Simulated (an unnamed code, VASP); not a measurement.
# AlCo: VASP beside the unnamed code, part 2 of 3

Wanted: the spread between two codes on one cell, functional and k mesh. The cell is taken from a series of runs on this material, whose earlier steps may have relaxed, scaled, displaced or heated it; both programs get it as it stands.

VASP 6.6.1 and the unnamed code.

So far: Starting point; the unnamed code: elastic constants, PBEsol, pair 1.

### Step 3. VASP: elastic constants, PBEsol, pair 1

Level of this step: PBEsol, no spin polarisation; plane waves and PAW (Al, Co) (VASP).

The same cell, functional, mesh and smearing now go to VASP, with its own data sets.

Lines of VASP's logs that name or quote its potential files are left out.

Contents of INCAR:

```
SYSTEM = AlCo
PREC = Accurate
ENCUT = 600
EDIFF = 1E-08
NELM = 120
ISMEAR = 0
SIGMA = 0.1
LREAL = .FALSE.
ALGO = Normal
GGA = PS
NBANDS = 12
LASPH = .TRUE.
LORBIT = 11
LWAVE = .FALSE.
LCHARG = .FALSE.
ISIF = 3
IBRION = 6
NFREE = 2
POTIM = 0.015
NSW = 1
GGA_COMPAT = .FALSE.
EFERMI = MIDGAP
```

Contents of POSCAR:

```
AlCo
1.0
    2.7099851759      0.0000000000      0.0000000000
    0.0000000000      2.7099851759      0.0000000000
    0.0000000000      0.0000000000      2.7099851759
Al Co
1 1
Direct
    0.0000000000      0.0000000000      0.0000000000
    0.5000000000      0.5000000000      0.5000000000
```

Contents of KPOINTS:

```
Automatic mesh
0
Gamma
1 1 1
0 0 0
```

PAW data sets: Al and Co (PBE family, release 64).

Run with:

```bash
$ mpirun -np 2 vasp_std
```

Some long numbers in the logs are rounded to 6 decimals here.

Output:

```text
[banner, memory and clock lines left out]
running    2 mpi-ranks, on    1 nodes
 distrk:  each k-point on    2 cores,    1 groups
 distr:  one band on    1 cores,    2 groups

 POSCAR found type information on POSCAR AlCo
 POSCAR found :  2 types and       2 ions
|                                                                             |
|               ----> ADVICE to this user running VASP <----                  |
|                                                                             |
|     You enforced a specific xc type in the INCAR file but a different       |
|     [... a line on the potential file left out ...]
|     I HOPE YOU KNOW WHAT YOU ARE DOING!                                     |
|                                                                             |

 LDA part: xc-table for (Slater+PW92), standard interpolation
 POSCAR, INCAR and KPOINTS ok, starting setup
 FFT: planning ... GRIDC
 FFT: planning ... GRID_SOFT
 FFT: planning ... GRID
 WAVECAR not read
 entering main loop
       N       E                     dE             d eps       ncg     rms          rms(c)
DAV:   1     0.439354968640E+02    0.43935E+02   -0.67931E+03    24   0.137E+03
DAV:   2    -0.120138552437E+02   -0.55949E+02   -0.52858E+02    24   0.187E+02
DAV:   3    -0.136950814707E+02   -0.16812E+01   -0.16641E+01    32   0.407E+01
[... 8 lines left out ...]
DAV:  12    -0.124869171769E+02    0.11623E-06   -0.54938E-07    24   0.118E-02    0.527E-03
DAV:  13    -0.124869171241E+02    0.52737E-07   -0.75258E-08    28   0.488E-03    0.288E-04
DAV:  14    -0.124869171260E+02   -0.18615E-08   -0.10227E-09    12   0.565E-04
   1 F= -.12486917E+02 E0= -.12486917E+02  d E =-.777943-116
[... from here on, the cycles between the ionic steps are left out ...]
   2 F= -.12473765E+02 E0= -.12473765E+02  d E =-.247581E-79
   3 F= -.12483508E+02 E0= -.12483508E+02  d E =-.542656-106
   7 F= -.12483508E+02 E0= -.12483508E+02  d E =-.544377-106
   8 F= -.12489650E+02 E0= -.12489650E+02  d E =-.218887-110
   9 F= -.12489650E+02 E0= -.12489650E+02  d E =-.218424-110
  10 F= -.12489651E+02 E0= -.12489651E+02  d E =-.218262-110
  11 F= -.12489651E+02 E0= -.12489651E+02  d E =-.217827-110
  12 F= -.12489651E+02 E0= -.12489651E+02  d E =-.218102-110
  13 F= -.12489651E+02 E0= -.12489651E+02  d E =-.217666-110
  14 F= -.12486894E+02 E0= -.12486894E+02  d E =-.709619-116
  15 F= -.12486894E+02 E0= -.12486894E+02  d E =-.706232-116
  16 F= -.12486893E+02 E0= -.12486893E+02  d E =-.707525-116
 Finite differences progress:
  Degree of freedom:   8/  8
  Displacement:        1/  2
  Total:              15/ 16
 bond charge predicted
       N       E                     dE             d eps       ncg     rms          rms(c)
DAV:   1    -0.124902181803E+02   -0.33248E-02   -0.41250E+00    24   0.128E+01    0.509E-01
DAV:   2    -0.124873425651E+02    0.28756E-02   -0.40435E-02    36   0.174E+00    0.282E-01
DAV:   3    -0.124870465993E+02    0.29597E-03   -0.39506E-03    28   0.101E+00    0.210E-01
DAV:   4    -0.124868674902E+02    0.17911E-03   -0.73987E-04    28   0.491E-01    0.731E-02
DAV:   5    -0.124868956251E+02   -0.28135E-04   -0.58302E-05    36   0.948E-02    0.190E-02
DAV:   6    -0.124868934016E+02    0.22235E-05   -0.13833E-05    36   0.561E-02    0.261E-03
DAV:   7    -0.124868934041E+02   -0.25275E-08   -0.14097E-07    28   0.333E-03    0.820E-04
DAV:   8    -0.124868934061E+02   -0.20331E-08   -0.27790E-09    12   0.511E-04
  17 F= -.12486893E+02 E0= -.12486893E+02  d E =-.711716-116
 Finite differences progress:
  Degree of freedom:   8/  8
  Displacement:        2/  2
  Total:              16/ 16
```

Hardware: 2 MPI ranks of Intel Xeon Platinum 8559C (Emerald Rapids), shared host.

From OUTCAR (step 3):

```text
ion  position               nearest neighbor table
   1  0.000  0.000  0.000-   2 2.35   2 2.35   2 2.35   2 2.35   2 2.35   2 2.35   2 2.35   2 2.35

  LATTYP: Found a simple cubic cell.
 ALAT       =     2.7099851759
[... 47 lines left out ...]
     2.709985176  0.000000000  0.000000000     0.369005709  0.000000000  0.000000000
     0.000000000  2.709985176  0.000000000     0.000000000  0.369005709  0.000000000
     0.000000000  0.000000000  2.709985176     0.000000000  0.000000000  0.369005709

 POSITION                                       TOTAL-FORCE (eV/Angst)
 -----------------------------------------------------------------------------------
      0.00000      0.00000      0.00000        -0.003105      0.000000      0.000000
      1.33999      1.35499      1.35499         0.003105      0.000000     -0.000000
 -----------------------------------------------------------------------------------
    total drift:                                0.000065     -0.000000     -0.000002

  FREE ENERGIE OF THE ION-ELECTRON SYSTEM (eV)
  ---------------------------------------------------
  free  energy   TOTEN  =       -12.4868934061 eV

  energy  without entropy=      -12.4868934061  energy(sigma->0) =      -12.48689341

  SYMMETRIZED ELASTIC MODULI (kBar)
 Direction    XX          YY          ZZ          XY          YZ          ZX
 --------------------------------------------------------------------------------
 XX        5951.6389    397.0284    397.0284     -0.0000      0.0000      0.0000
 YY         397.0284   5951.6389    397.0284     -0.0000      0.0000      0.0000
 ZZ         397.0284    397.0284   5951.6389      0.0000     -0.0000     -0.0000
 XY          -0.0000     -0.0000      0.0000  -1953.3253      0.0000      0.0000
 YZ           0.0000      0.0000     -0.0000      0.0000  -1953.3253      0.0000
 ZX           0.0000      0.0000     -0.0000      0.0000      0.0000  -1953.3253
 --------------------------------------------------------------------------------

 Eigenvectors and eigenvalues of the dynamical matrix
 ----------------------------------------------------

   1 f  =    1.649009 THz    10.361030 2PiTHz   55.005023 cm-1     6.819751 meV
[... 21 lines left out ...]
      0.000000  0.000000  0.000000     0.000000   -0.000000   -0.563632
      1.354993  1.354993  1.354993    -0.000000    0.000000   -0.826026

   6 f/i=    0.006447 THz     0.040507 2PiTHz    0.215046 cm-1     0.026662 meV
             X         Y         Z           dx          dy          dz
      0.000000  0.000000  0.000000     0.512296   -0.235020   -0.000000
      1.354993  1.354993  1.354993     0.750790   -0.344431    0.000000

 ELASTIC MODULI CONTR FROM IONIC RELAXATION (kBar)
 Direction    XX          YY          ZZ          XY          YZ          ZX
 --------------------------------------------------------------------------------
 XX           0.0000      0.0000      0.0000      0.0000      0.0000      0.0000
 YY           0.0000      0.0000      0.0000      0.0000      0.0000      0.0000
 ZZ           0.0000      0.0000      0.0000      0.0000      0.0000      0.0000
 XY           0.0000      0.0000      0.0000      0.0000      0.0000      0.0000
 YZ           0.0000      0.0000      0.0000      0.0000      0.0000      0.0000
 ZX           0.0000      0.0000      0.0000      0.0000      0.0000      0.0000
 --------------------------------------------------------------------------------

 TOTAL ELASTIC MODULI (kBar)
 Direction    XX          YY          ZZ          XY          YZ          ZX
 --------------------------------------------------------------------------------
 XX        5951.6389    397.0284    397.0284     -0.0000      0.0000      0.0000
 YY         397.0284   5951.6389    397.0284     -0.0000      0.0000      0.0000
 ZZ         397.0284    397.0284   5951.6389      0.0000     -0.0000     -0.0000
 XY          -0.0000     -0.0000      0.0000  -1953.3253      0.0000      0.0000
 YZ           0.0000      0.0000     -0.0000      0.0000  -1953.3253      0.0000
 ZX           0.0000      0.0000     -0.0000      0.0000      0.0000  -1953.3253
 --------------------------------------------------------------------------------

 total charge
# of ion       s       p       d       tot
------------------------------------------
    1        0.525   0.000   0.000   0.525
    2        0.662   0.000   8.700   9.362
--------------------------------------------------
tot          1.186   0.000   8.700   9.887
```

CONTCAR:

```
AlCo
   1.00000000000000
     2.7099851759000000    0.0000000000000000    0.0000000000000000
     0.0000000000000000    2.7099851759000000    0.0000000000000000
     0.0000000000000000    0.0000000000000000    2.7099851759000000
  Al              Co
     1     1
Direct
     0.0000000000000000    0.0000000000000000    0.0000000000000000
     0.4944649143717111    0.4999999999999999    0.4999999999999999
```

This run has no spin polarisation, so a moment on Co, if there is one, isn't seen. The last energy, forces, stress and levels in OUTCAR belong to the last displaced cell, not to the cell of POSCAR. The PAW data sets were made with PBE, which is usual practice but a small mismatch for other functionals.

Levels, forces or a CONTCAR printed for this step are those of its last displaced cell, not of the structure at rest.

### Step 4. Comparison

Known differences besides the potentials themselves: the data sets hold 20 valence electrons in the unnamed code (on its default PAW (the set named soft_2) files) and 12 in VASP; the cutoff is 420 eV in the unnamed code and 600 eV in VASP; the unnamed code makes its cores anew for this functional, VASP keeps those of its PBE data sets; VASP takes each elastic constant from one size of strain, the unnamed code from those that its log lists. Total energies have different zeros and are not compared.

The two programs side by side:

```
 quantity  unnamed   VASP  difference
C11 (GPa)   625.5   595.2     +5.09 %
C22 (GPa)   625.5   595.2     +5.09 %
C33 (GPa)   625.5   595.2     +5.09 %
C12 (GPa)    39.5    39.7     -0.54 %
C13 (GPa)    39.5    39.7     -0.54 %
C23 (GPa)    39.5    39.7     -0.54 %
C44 (GPa)  -202.9  -195.3     +3.87 %
C55 (GPa)  -202.9  -195.3     +3.87 %
C66 (GPa)  -202.9  -195.3     +3.87 %
```

### Step 5. VASP: elastic constants, PBEsol, pair 2

Elastic constants are differences of stresses under small strains, so they test the stress and the mesh. The cell compared in this pair holds 23.50 Å³, against 19.90 Å³ for the pair before.

INCAR: that of step 3 with these lines changed.

```diff
@@ -21,2 +21,2 @@
 GGA_COMPAT = .FALSE.
-EFERMI = MIDGAP
+KPAR = 2
```

Contents of POSCAR:

```
AlCo
1.0
    2.8643496032      0.0000000000      0.0000000000
    0.0000000000      2.8643496032      0.0000000000
    0.0000000000      0.0000000000      2.8643496032
Al Co
1 1
Direct
    0.0000000000      0.0000000000      0.0000000000
    0.5000000000      0.5000000000      0.5000000000
```

Contents of KPOINTS:

```
Automatic mesh
0
Gamma
2 2 2
0 0 0
```

Run with:

```bash
$ mpirun -np 2 vasp_std
```

Output:

```text
[banner, memory and clock lines left out]
running    2 mpi-ranks, on    1 nodes
[...]
[... a notice as in an earlier step ...]

 LDA part: xc-table for (Slater+PW92), standard interpolation
 POSCAR, INCAR and KPOINTS ok, starting setup
[...]
entering main loop
       N       E                     dE             d eps       ncg     rms          rms(c)
DAV:   1     0.423778389142E+02    0.42378E+02   -0.62213E+03    96   0.125E+03
DAV:   2    -0.118590914587E+02   -0.54237E+02   -0.49081E+02   104   0.198E+02
DAV:   3    -0.141711098325E+02   -0.23120E+01   -0.22943E+01   136   0.464E+01
DAV:   4    -0.141916221794E+02   -0.20512E-01   -0.20499E-01   108   0.371E+00
[...]
DAV:  12    -0.126650285675E+02    0.18429E-05   -0.74028E-06   112   0.400E-02    0.478E-03
DAV:  13    -0.126650285214E+02    0.46029E-07   -0.23030E-07   140   0.569E-03    0.121E-03
DAV:  14    -0.126650285115E+02    0.98860E-08   -0.35003E-09    72   0.641E-04
   1 F= -.12665029E+02 E0= -.12648462E+02  d E =-.331330E-01
[... from here on, the cycles between the ionic steps are left out ...]
   2 F= -.12659941E+02 E0= -.12643444E+02  d E =-.329928E-01
  10 F= -.12662228E+02 E0= -.12645659E+02  d E =-.331391E-01
  11 F= -.12662228E+02 E0= -.12645659E+02  d E =-.331391E-01
  12 F= -.12662228E+02 E0= -.12645659E+02  d E =-.331391E-01
  13 F= -.12662228E+02 E0= -.12645659E+02  d E =-.331391E-01
  14 F= -.12664057E+02 E0= -.12647490E+02  d E =-.331329E-01
  15 F= -.12664057E+02 E0= -.12647490E+02  d E =-.331329E-01
  16 F= -.12664057E+02 E0= -.12647490E+02  d E =-.331329E-01
  17 F= -.12664057E+02 E0= -.12647490E+02  d E =-.331329E-01
 Finite differences progress:
  Degree of freedom:   8/  8
  Displacement:        2/  2
  Total:              16/ 16
```

Hardware: 2 MPI ranks of Intel Xeon Platinum 8559C (Emerald Rapids), shared host.

OUTCAR, selected parts (step 5):

```text
  Total       -0.0107222     -0.0078042     -0.0078042      0.0000000      0.0000000     -0.0000000
  in kB       -0.7310006     -0.5320637     -0.5320637      0.0000000      0.0000000     -0.0000000
  external PRESSURE =      -0.5983760 kB  Pullay stress =       0.0000000 kB

 POSITION                                       TOTAL-FORCE (eV/Angst)
 -----------------------------------------------------------------------------------
      0.00000      0.00000      0.00000        -0.129622      0.000000     -0.000000
      1.41717      1.43217      1.43217         0.129622     -0.000000      0.000000
 -----------------------------------------------------------------------------------
    total drift:                               -0.000030      0.000000     -0.000003

  FREE ENERGIE OF THE ION-ELECTRON SYSTEM (eV)
  ---------------------------------------------------
  free  energy   TOTEN  =       -12.6640568134 eV

  energy  without entropy=      -12.6309239349  energy(sigma->0) =      -12.64749037

[... 3 further parts left out ...]
[key lines of the parts left out:]
E-fermi :   9.7535
```

The k-mesh is coarse for a metal.

Levels, forces or a CONTCAR printed for this step are those of its last displaced cell, not of the structure at rest.

### Step 6. The unnamed code: elastic constants, PBEsol, pair 2

The same cell, functional, mesh and smearing now go to the unnamed code, which takes its cutoff from its data sets.

The cell is taken from a series of runs on this material, whose earlier steps may have relaxed, scaled, displaced or heated it; both programs get it as it stands.

Contents of input.yaml:

```yaml
crystal:
  lattice:
    - [2.8643496032, 0.0, 0.0]
    - [0.0, 2.8643496032, 0.0]
    - [0.0, 0.0, 2.8643496032]
  atoms:
    - { symbol: Al, position: [0.0, 0.0, 0.0] }
    - { symbol: Co, position: [0.5, 0.5, 0.5] }
kpoints:
  mp_grid: { grid: [2, 2, 2] }
hamiltonian:
  xc: pbesol
scf:
  occupations: { method: gaussian, width: 0.1 }
output:
  forces: true
  stress: true
  eigenvalues: true
elastic:
  mode: relaxed_ion
  stencil: two_point
```

Run with:

```bash
$ dft run input.yaml --threads 4 --pin off --max-ram 8192MiB --backend cpu --events-out ev --progress --plain --runs-dir out
```

Output:

```text
[...]
Crystal: 2 atoms, lattice volume = 23.501 Å³
Basis set: ecut = 420 eV, 461 PW (Γ), exchange–correlation on 40×40×40 points (8 copies of the dense FFT grid, shifted against one another)
Bands: 14, of which v1, the nominal top of the filled ones, is band 10 counted from 1 (9 counted from 0)
Symmetry: 48 space group operations
[...]
k-points: 4 of 8
[...]
2.000e-3       0.6114       -5618.3539620       7    1367    480   relax 0 steps, max|allowed force component| 1.55e-28 eV/Å
[...]
δ    σ_23 (GPa)             F (eV)   n_scf  n_hpsi   n_pw
    -2.000e-3      -0.3383       -5618.3540350       9    1781    480   relax 0 steps, max|allowed force component| 2.60e-29 eV/Å
     2.000e-3       0.3383       -5618.3540350       9    1492    480   relax 0 steps, max|allowed force component| 1.26e-29 eV/Å
[key lines of the parts left out:]
SCF converged after 9 iterations
Free energy (F): -5618.354085 eV
Fermi energy:    13.631830 eV
P = ⅓ Tr σ = -0.0039 GPa (-0.039 kbar)
```

Elapsed: 1.1 s, on 4 threads of Arm Neoverse V1, shared host; peak memory 0.27 GiB.

### Step 7. Differences

What differs besides the data sets and the points named for the pairs above, as far as they apply: the data sets hold 20 valence electrons in the unnamed code (on its default PAW (the set named soft_2) files) and 12 in VASP. Total energies have different zeros and are not compared.

The two programs side by side:

```
 quantity  unnamed  VASP  difference
C11 (GPa)   306.2  309.8     -1.17 %
C22 (GPa)   306.2  309.8     -1.17 %
C33 (GPa)   306.2  309.8     -1.17 %
C12 (GPa)   126.4  125.5     +0.72 %
C13 (GPa)   126.4  125.5     +0.72 %
C23 (GPa)   126.4  125.5     +0.72 %
C44 (GPa)   169.2  169.7     -0.34 %
C55 (GPa)   169.2  169.7     -0.34 %
C66 (GPa)   169.2  169.7     -0.34 %
```

### Rerun: too coarse a k mesh for elastic constants

The elastic constants of VASP's elastic run in step 3 come from the Γ point alone. They are small differences of stresses, which magnify any error of sampling. VASP doesn't warn of that. The tensor has a negative eigenvalue, which would make the crystal mechanically unstable.

Below, "first run" is VASP's elastic run in step 3. The reruns have denser meshes. The cell needs mending first: a single point on an 18×18×18 mesh shows a stress of up to 30.7 GPa on it. It is relaxed there (ISIF = 3; 2 runs), which takes its volume from 9.95 to 11.25 Å³ an atom, and the series runs on that cell. The relaxation frees the cell's shape and the atoms too, within their symmetry. So the new constants are those of the relaxed structure (space group No. 221), which lies 0.112 eV an atom below the first run's on that mesh, and needn't be the material's lowest. Changes from the first run's INCAR to the rerun's:

```diff
+KPAR = 4
```

KPAR sets how the ranks divide the work, and VASP may round the number of bands up to suit it. The runs side by side:

| run | k mesh | volume (Å³/atom) | C11 (GPa) | C12 (GPa) | C44 (GPa) |
| --- | --- | --- | --- | --- | --- |
| first run | 1×1×1 | 9.95 | 595.2 | 39.7 | -195.3 |
| the same again | 1×1×1 | 9.95 | 595.2 | 39.7 | -195.3 |
| test | 12×12×12 | 11.25 | 310.9 | 135.0 | 153.7 |
| test | 16×16×16 | 11.25 | 314.8 | 132.9 | 150.6 |
| rerun | 20×20×20 | 11.25 | 317.0 | 132.0 | 153.5 |

The last three rows agree within 6.1 GPa, so the tabulated values have converged to about that. The first run was on 2 MPI ranks of Intel Xeon Platinum 8559C (Emerald Rapids), shared host. The later ones used another build of VASP 6.6.1, on AMD EPYC (Zen 3 and Zen 4) in virtual machines on shared hosts.

C11 goes from 595.2 to 317.0 GPa (-46.7 %), C12 goes from 39.7 to 132.0 GPa and C44 goes from -195.3 to 153.5 GPa. The rerun's tensor is that of a stable crystal, so the instability came from the set-up. The first constants, modes and cell are no properties of AlCo. The unnamed code's run of that pair had the same setting and wasn't repeated, so the pair only shows how the two programs differ on such a set-up. The constants that this study has on 2×2×2 are from a coarser mesh than the series needed too, and shouldn't be taken as converged.

### Rerun: too coarse a k mesh for elastic constants

The elastic constants of VASP's elastic run in step 5 come from a 2×2×2 mesh. They are small differences of stresses, which magnify any error of sampling. Where there is no gap, a strain also moves states across the Fermi level, and with few k points each crossing weighs heavily, so the shear constants above all can be far off. VASP doesn't warn of that.

Below, "first run" is VASP's elastic run in step 5. The reruns have denser meshes. The cell needs mending first: a single point on a 16×16×16 mesh shows a stress of up to 7.7 GPa on it. It is relaxed there (ISIF = 3; 2 runs), which takes its volume from 11.75 to 11.25 Å³ an atom, and the series runs on that cell. The relaxation frees the cell's shape and the atoms too, within their symmetry. So the new constants are those of the relaxed structure (space group No. 221), which lies 0.012 eV an atom below the first run's on that mesh, and needn't be the material's lowest. Changes from the first run's INCAR to the rerun's:

```diff
-KPAR = 2
+KPAR = 4
```

KPAR sets how the ranks divide the work, and VASP may round the number of bands up to suit it. The runs side by side:

| run | k mesh | volume (Å³/atom) | C11 (GPa) | C12 (GPa) | C44 (GPa) |
| --- | --- | --- | --- | --- | --- |
| first run | 2×2×2 | 11.75 | 309.8 | 125.5 | 169.7 |
| the same again | 2×2×2 | 11.75 | 309.8 | 125.5 | 169.7 |
| test | 12×12×12 | 11.25 | 310.7 | 134.9 | 153.6 |
| test | 16×16×16 | 11.25 | 314.6 | 132.8 | 150.5 |
| rerun | 20×20×20 | 11.25 | 316.7 | 131.9 | 153.4 |

The last three rows agree within 6.1 GPa, so the tabulated values have converged to about that. The first run was on 2 MPI ranks of Intel Xeon Platinum 8559C (Emerald Rapids), shared host. The later ones used another build of VASP 6.6.1, on AMD EPYC (Zen 3, Zen 4 and Zen 5) in virtual machines on shared hosts.

C44 goes from 169.7 to 153.4 GPa (-9.6 %). The first constants, modes and cell are no properties of AlCo. The unnamed code's run of that pair had the same setting and wasn't repeated, so the pair only shows how the two programs differ on such a set-up. The constants that this study has on 1×1×1 are from a coarser mesh than the series needed too, and shouldn't be taken as converged.

(Continued in part 3 of 3.)

[Lines on the potential files, build, host, timing and source positions are cut from VASP's logs without a mark.]

[Logs are printed without paths, hosts, clocks, repeated set-up lines and the standing remarks that a program may print on its own settings, such as how far it seeks lower states.]

[Hosts, paths, dates, database ids (printed as entryN), source tags and the programs' standing remarks are cut or masked in the printed files.]

[VASP runs that did not converge can be left out without a line of their own.]
